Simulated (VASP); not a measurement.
# FeGe7 (a cell with a defect) in VASP: relaxation of the atoms with PBE

Aim: the relaxation of the atoms of FeGe7 (a cell with a defect) with PBE.

All numbers are computed with VASP 6.6.1; they aren't measurements. Logs are shortened: lines on timing, memory, paths and dates and some standing lists are left out, and cuts for length are marked.

## (1) Starting point

The cell holds a defect, 8 atoms: a = 5.761 Å, b = 5.761 Å, c = 5.761 Å, α = 90.00°, β = 90.00°, γ = 90.00°.

## (2) Relaxation of the atoms, PBE, collinear spin, ferromagnetic start

File INCAR:

```
ALGO = Normal
AMIX = 0.2
AMIX_MAG = 0.8
BMIX = 1E-4
BMIX_MAG = 1E-4
EDIFF = 1E-6
EDIFFG = -0.025
ENCUT = 450
GGA = PE
IBRION = 2
ICORELEVEL = 1
ISIF = 2
ISMEAR = 1
ISPIN = 2
ISYM = 0
KPAR = 2
LASPH = True
LCHARG = False
LMAXMIX = 4
LORBIT = 11
LREAL = Auto
LWAVE = False
MAGMOM = 4 0 0 0 0 0 0 0
NELM = 150
NSW = 70
PREC = Normal
SIGMA = 0.1
```

File KPOINTS:

```
k-points
0
Gamma
  5 5 5
```

File POSCAR:

```
FeGe7
1.0
    0.0000000000      0.0000000000     -5.7610020000
    0.0000000000     -5.7610020000      0.0000000000
   -5.7610020000      0.0000000000      0.0000000000
Fe Ge
1 7
Direct
    0.5000000000      0.5000000000      0.0000000000
    0.5000000000      0.0000000000      0.5000000000
    0.0000000000      0.5000000000      0.5000000000
    0.0000000000      0.0000000000      0.0000000000
    0.2500000000      0.2500000000      0.7500000000
    0.2500000000      0.7500000000      0.2500000000
    0.7500000000      0.2500000000      0.2500000000
    0.7500000000      0.7500000000      0.7500000000
```

Potentials or basis: VASP PAW PBE potentials, release 64 (Fe, Ge_d).

The run is started by

```bash
cat potpaw_PBE.64/Fe/POTCAR potpaw_PBE.64/Ge_d/POTCAR > POTCAR
mpirun -np 2 vasp_std > vasp.out
```

OUTCAR:

```text
AMIX = 0.2
   AMIX_MAG = 0.8
   EDIFF = 1E-6
   EDIFFG = -0.025
   ENCUT = 450
   GGA = PE
   IBRION = 2
   ISIF = 2
   ISMEAR = 1
   ISPIN = 2
   ISYM = 0
   LASPH = True
   LORBIT = 11
   LREAL = Auto
   NELM = 150
   NSW = 70
   PREC = Normal

 ion  position               nearest neighbor table
   1  0.500  0.500  0.000-   5 2.49   6 2.49   7 2.49   8 2.49
   2  0.500  0.000  0.500-   5 2.49   6 2.49   7 2.49   8 2.49
   3  0.000  0.500  0.500-   5 2.49   6 2.49   7 2.49   8 2.49
   4  0.000  0.000  0.000-   5 2.49   6 2.49   7 2.49   8 2.49
   5  0.250  0.250  0.750-   1 2.49   2 2.49   3 2.49   4 2.49
   6  0.250  0.750  0.250-   1 2.49   2 2.49   3 2.49   4 2.49
   7  0.750  0.250  0.250-   1 2.49   2 2.49   3 2.49   4 2.49
   8  0.750  0.750  0.750-   1 2.49   2 2.49   3 2.49   4 2.49

IMPORTANT INFORMATION: All symmetrisations will be switched off!
NOSYMM: (Re-)initialisation of all symmetry stuff for point group C_1.

----------------------------------------------------------------------------------------

                                     Primitive cell

  volume of cell :     191.2027

  direct lattice vectors                    reciprocal lattice vectors
     0.000000000  0.000000000 -5.761002000     0.000000000  0.000000000 -0.173580915
     0.000000000 -5.761002000  0.000000000     0.000000000 -0.173580915  0.000000000
    -5.761002000  0.000000000  0.000000000    -0.173580915  0.000000000  0.000000000

  length of vectors
     5.761002000  5.761002000  5.761002000     0.173580915  0.173580915  0.173580915

  position of ions in fractional coordinates (direct lattice)
     0.500000000  0.500000000  0.000000000
     0.500000000  0.000000000  0.500000000
     0.000000000  0.500000000  0.500000000
     0.000000000  0.000000000  0.000000000
     0.250000000  0.250000000  0.750000000
     0.250000000  0.750000000  0.250000000
     0.750000000  0.250000000  0.250000000
     0.750000000  0.750000000  0.750000000

  ion indices of the primitive-cell ions
   primitive index   ion index
                 1           1
                 2           2
                 3           3
                 4           4
                 5           5
                 6           6
                 7           7
                 8           8

----------------------------------------------------------------------------------------

 KPOINTS: k-points

Automatic generation of k-mesh.
 Grid dimensions read from file:
 generate k-points for:    5    5    5

 Generating k-lattice:

  Cartesian coordinates                     Fractional coordinates (reciprocal lattice)
     0.000000000  0.000000000 -0.034716183     0.200000000  0.000000000  0.000000000
     0.000000000 -0.034716183  0.000000000     0.000000000  0.200000000  0.000000000
    -0.034716183  0.000000000  0.000000000     0.000000000  0.000000000  0.200000000

  Length of vectors
     0.034716183  0.034716183  0.034716183

  Shift w.r.t. Gamma in fractional coordinates (k-lattice)
     0.000000000  0.000000000  0.000000000

 Subroutine IBZKPT returns following result:
 ===========================================

 Found     63 irreducible k-points:

 Following reciprocal coordinates:
            Coordinates               Weight
  0.000000  0.000000  0.000000      1.000000
  0.200000  0.000000  0.000000      2.000000
  0.000000  0.200000  0.000000      2.000000
  0.000000  0.000000  0.200000      2.000000
  0.400000  0.000000  0.000000      2.000000
  0.000000  0.400000  0.000000      2.000000
[... 16 lines left out ...]
  0.000000 -0.200000  0.400000      2.000000
  0.400000 -0.200000  0.000000      2.000000
 [... further k-points ...]
   k-points           NKPTS =     63   k-points in BZ     NKDIM =     63   number of bands    NBANDS=     65
   number of dos      NEDOS =    301   number of ions     NIONS =      8
   total plane-waves  NPLWV =  27000
   dimension x,y,z NGX =    30 NGY =   30 NGZ =   30
   dimension x,y,z NGXF=    60 NGYF=   60 NGZF=   60
   ions per type =               1   7
   NGX,Y,Z   is equivalent  to a cutoff of   8.66,  8.66,  8.66 a.u.
   NGXF,Y,Z  is equivalent  to a cutoff of  17.31, 17.31, 17.31 a.u.
 SYSTEM =  unknown system
   PREC   = normal    normal or accurate (medium, high low for compatibility)
   ISTART =      0    job   : 0-new  1-cont  2-samecut
   ICHARG =      2    charge: 1-file 2-atom 10-const
   ISPIN  =      2    spin polarized calculation?
   LNONCOLLINEAR =      F non collinear calculations
   LSORBIT =      F    spin-orbit coupling
   LASPH  =      T    aspherical Exc in radial PAW
   ENCUT  =  450.0 eV  33.07 Ry    5.75 a.u.   9.96  9.96  9.96*2*pi/ulx,y,z
   NELM   =    150;   NELMIN=  2; NELMDL= -5     # of ELM steps
   EDIFF  = 0.1E-05   stopping-criterion for ELM
   LREAL  =      T    real-space projection
   EDIFFG = -.3E-01   stopping-criterion for IOM
   NSW    =     70    number of steps for IOM
   IBRION =      2    ionic relax: 0-MD 1-quasi-New 2-CG
   NFREE  =      1    steps in history (QN), initial steepest desc. (CG)
   ISIF   =      2    stress and relaxation
   ISYM   =      0    0-nonsym 1-usesym 2-fastsym
   POTIM  = 0.5000    time-step for ionic-motion
   TEBEG  =    0.0;   TEEND  =   0.0 temperature during run
   PSTRESS=    0.0 pullay stress
   NELECT =     106.0000    total number of electrons
   NUPDOWN=      -1.0000    fix difference up-down
   EMIN   =  10.00;   EMAX   =-10.00  energy-range for DOS
   EFERMI =   0.00;   METHOD = LEGACY
   ISMEAR =     1;   SIGMA  =   0.10  broadening in eV -4-tet -1-fermi 0-gaus
   EFERMI_NEDOS =   21; number of points for ismear=-14 and -15
   IALGO  =     38    algorithm
   IMIX   =      4    mixing-type and parameters
     AMIX     =   0.20;   BMIX     =  0.00
     AMIX_MAG =   0.80;   BMIX_MAG =  0.00
  volume/ion in A,a.u.               =      23.90       161.29
  Fermi-wavevector in a.u.,A,eV,Ry     =   1.344865  2.541427 24.608346  1.808662
  Thomas-Fermi vector in A             =   2.472824
   LORBIT       =     11    0 simple, 1 ext, 2 COOP (PROOUT), +10 PAW based schemes
   GGA     = PE    functional components
   LHFCALC =     F    Hartree Fock is set to
   AEXX    =    0.0000 exact exchange contribution
   IVDW    =     0    specifies the selected vdW correction
   LEPSILON=     F    determine dielectric tensor
   LRPA    =     F    only Hartree local field effects (RPA)
 conjugate gradient relaxation of ions
 spin polarized calculation
 Methfessel and Paxton  Order N= 1 SIGMA  =   0.10
  energy-cutoff  :      450.00
  volume of cell :      191.20
 maximum number of plane-waves:      4158
   NGX = 19   NGY = 19   NGZ = 19

--------------------------------------- Ionic step        1  -------------------------------------------

 number of electron     106.0000813 magnetization       2.3485157

 Free energy of the ion-electron system (eV)
  ---------------------------------------------------
  ext. energy  EPLUGINS =         0.00000000
  ---------------------------------------------------
  free energy    TOTEN  =       -37.85212802 eV

  energy without entropy =      -37.84953508  energy(sigma->0) =      -37.85126371

------------------------ aborting loop because EDIFF is reached ----------------------------------------

  FORCE on cell =-STRESS in cart. coord.  units (eV):
  Direction    XX          YY          ZZ          XY          YZ          ZX
  --------------------------------------------------------------------------------------
  -------------------------------------------------------------------------------------
  Total       -1.9230539     -1.9219571     -1.9241006     -0.0000137     -0.0000300      0.0000097
  in kB      -16.1141711    -16.1049799    -16.1229416     -0.0001145     -0.0002512      0.0000814
  external PRESSURE =     -16.1140308 kB  Pullay stress =       0.0000000 kB
[... 69 lines left out ...]
  energy  without entropy=      -37.9238573740  energy(sigma->0) =      -37.92402950

--------------------------------------- Ionic step        3  -------------------------------------------

 number of electron     105.9999581 magnetization       2.1290878

 Free energy of the ion-electron system (eV)
  ---------------------------------------------------
  ext. energy  EPLUGINS =         0.00000000
  ---------------------------------------------------
  free energy    TOTEN  =       -37.96771580 eV

  energy without entropy =      -37.96923753  energy(sigma->0) =      -37.96822304

 the core state eigenenergies are
   1-  1s  -6988.3069  2s   -809.2903  2p   -688.0465  3s    -83.2652  3p    -49.3532

   2-  1s -10951.1470  2s  -1362.9347  2p  -1189.8007  3s   -159.8342  3p   -106.9627

   3-  1s -10951.1470  2s  -1362.9348  2p  -1189.8008  3s   -159.8343  3p   -106.9628

   4-  1s -10951.1470  2s  -1362.9347  2p  -1189.8007  3s   -159.8343  3p   -106.9628

   5-  1s -10950.9902  2s  -1362.7881  2p  -1189.6530  3s   -159.6870  3p   -106.8155

   6-  1s -10950.9902  2s  -1362.7881  2p  -1189.6530  3s   -159.6870  3p   -106.8155

   7-  1s -10950.9902  2s  -1362.7881  2p  -1189.6530  3s   -159.6870  3p   -106.8155

   8-  1s -10950.9902  2s  -1362.7881  2p  -1189.6530  3s   -159.6870  3p   -106.8155

 E-fermi :   3.6263     XC(G=0):  -9.6349

 val. band max:        3.6094814962   @ k =   0.4000   0.2000   0.4000
 cond. band min:       3.6676798903   @ k =   0.0000   0.4000   0.4000
 fundamental gap:      0.0581983941
 Fermi energy:         3.6263479334

 spin component 1

 k-point     1 :       0.0000    0.0000    0.0000
  band No.  band energies     occupation
      1     -20.7751      1.00000
      2     -20.7751      1.00000
      3     -20.7751      1.00000
      4     -20.7684      1.00000
      5     -20.7684      1.00000
      6     -20.7684      1.00000
[... 1621 lines left out ...]
     64       8.9155      0.00000
     65       9.1989      0.00000

 [... further k-points ...]

 spin component 2

 k-point     1 :       0.0000    0.0000    0.0000
  band No.  band energies     occupation
      1     -20.7750      1.00000
      2     -20.7750      1.00000
      3     -20.7750      1.00000
      4     -20.7676      1.00000
      5     -20.7675      1.00000
      6     -20.7675      1.00000
[... 1658 lines left out ...]
  FREE ENERGIE OF THE ION-ELECTRON SYSTEM (eV)
  ---------------------------------------------------
  free  energy   TOTEN  =       -37.9677158027 eV

  energy  without entropy=      -37.9692375266  energy(sigma->0) =      -37.96822304

 reached required accuracy - stopping structural energy minimisation

 total charge

# of ion       s       p       d       tot
------------------------------------------
    1        0.458   0.328   6.251   7.037
    2        1.156   1.145  10.011  12.311
    3        1.156   1.145  10.011  12.311
    4        1.156   1.145  10.011  12.311
    5        1.159   1.165  10.012  12.336
    6        1.159   1.165  10.012  12.336
    7        1.159   1.165  10.012  12.336
    8        1.159   1.165  10.012  12.336
--------------------------------------------------
tot          8.559   8.423  76.335  93.317

 magnetization (x)

# of ion       s       p       d       tot
------------------------------------------
    1        0.026   0.007   2.247   2.279
    2        0.005   0.009  -0.002   0.013
    3        0.005   0.009  -0.002   0.013
    4        0.005   0.009  -0.002   0.013
    5       -0.001  -0.064   0.004  -0.062
    6       -0.001  -0.064   0.004  -0.062
    7       -0.001  -0.064   0.004  -0.062
    8       -0.001  -0.064   0.004  -0.062
--------------------------------------------------
tot          0.036  -0.222   2.258   2.072
```

It took 10 min on 2 MPI ranks of Intel Xeon 6975P-C (Granite Rapids), shared host; peak memory 0.72 GiB.

What came out:

```yaml
Free_energy: -37.9677 eV
Energy_gained_by_relaxing: 14.4 meV/atom
Ionic_steps: 3
Pressure_after_relaxing: -2.4 GPa
Largest_force_after_relaxing: 0.004 eV/Å
Band_gap_on_the_k_mesh: none (metal or under the smearing width)
Net_moment: 2.13 μB per cell
Site_moments: Fe +2.28; Ge +0.01, -0.06 μB
Valence_electrons_inside_the_program's_atomic_spheres: Fe 7.04; Ge 12.31, 12.34
```

Forces on the atoms (eV/Å):
```
Fe   0.000  0.000  0.000
Ge   0.000  0.000  0.000
Ge   0.000  0.000  0.000
Ge   0.000  0.000  0.000
Ge  -0.003 -0.003 -0.003
Ge   0.003  0.003 -0.003
Ge   0.003 -0.003  0.003
Ge  -0.003  0.003  0.003
```

The path:
```csv
step,energy change (eV),largest force (eV/Å),pressure (GPa)
1,0.0000,0.6808,-1.61
2,-0.0720,0.4172,-2.05
3,-0.1156,0.0045,-2.37
```

Final structure:
```
Fe Ge
1.0
     0.00000    0.00000   -5.76100
     0.00000   -5.76100    0.00000
    -5.76100    0.00000    0.00000
Fe Ge
1 7
Direct
  0.50000 0.50000 0.00000
  0.50000 0.00000 0.50000
  0.00000 0.50000 0.50000
  0.00000 0.00000 0.00000
  0.25850 0.25850 0.75850
  0.25850 0.74150 0.24150
  0.74150 0.25850 0.24150
  0.74150 0.74150 0.75850
```

Levels at points of the mesh, in eV from the Fermi level:
Spin up:
```tsv
k point	band 52	band 53	band 54	band 55	band 56	band 57
(0.00, 0.00, 0.00)	-1.38	-1.38	0.83	1.63	1.63	1.63
```
Spin down:
```
           k point  band 49  band 50  band 51  band 52  band 53  band 54  band 55  band 56
(0.00, 0.00, 0.00)    -0.81    -0.81    -0.81    -0.58    -0.58     0.83     1.91     1.91
```

Core levels (eV, on the scale of the bands):
| atom | levels |
| --- | --- |
| 1 Fe | 1s -6988.3, 2s -809.3, 2p -688.0, 3s -83.3, 3p -49.4 |
| 2 Ge | 1s -10951.1, 2s -1362.9, 2p -1189.8, 3s -159.8, 3p -107.0 |
| 3 Ge | 1s -10951.1, 2s -1362.9, 2p -1189.8, 3s -159.8, 3p -107.0 |
| 4 Ge | 1s -10951.1, 2s -1362.9, 2p -1189.8, 3s -159.8, 3p -107.0 |
| 5 Ge | 1s -10951.0, 2s -1362.8, 2p -1189.7, 3s -159.7, 3p -106.8 |
| 6 Ge | 1s -10951.0, 2s -1362.8, 2p -1189.7, 3s -159.7, 3p -106.8 |

The «fundamental gap» in VASP's log is the distance between the sampled levels on either side of the Fermi energy, which even a metal has on a finite mesh.

A closer look at the VASP input:

There is a warning in the output of the VASP run above:

```
You have a (more or less) 'small supercell' and for smaller cells
it is recommended to use the reciprocal-space projection scheme!
The real-space optimization is not efficient for small cells and it
is also less accurate ...
Therefore, set LREAL=.FALSE. in the INCAR file.
```

LREAL = Auto evaluates the projectors on a real-space grid. That approximation is meant to save time in large cells, and LREAL = .FALSE. avoids its error.

So the calculation was run again with this line in the INCAR, all else as before:

```
LREAL = .FALSE.
```

The warning no longer appears.

|  | first run | second run |
| --- | --- | --- |
| energy per atom, σ → 0 (eV) | -4.7460 | -4.7455 |
| pressure (GPa) | -2.37 | -2.38 |
| size of the cell's net moment (μB) | 2.13 | 2.13 |

Here the values hardly move, which could only be known by checking.

Both runs used VASP 6.6.1, the later one in a build with local bug fixes. The second took 26 min on one core of an Intel Xeon Platinum 8375C, on a shared host.
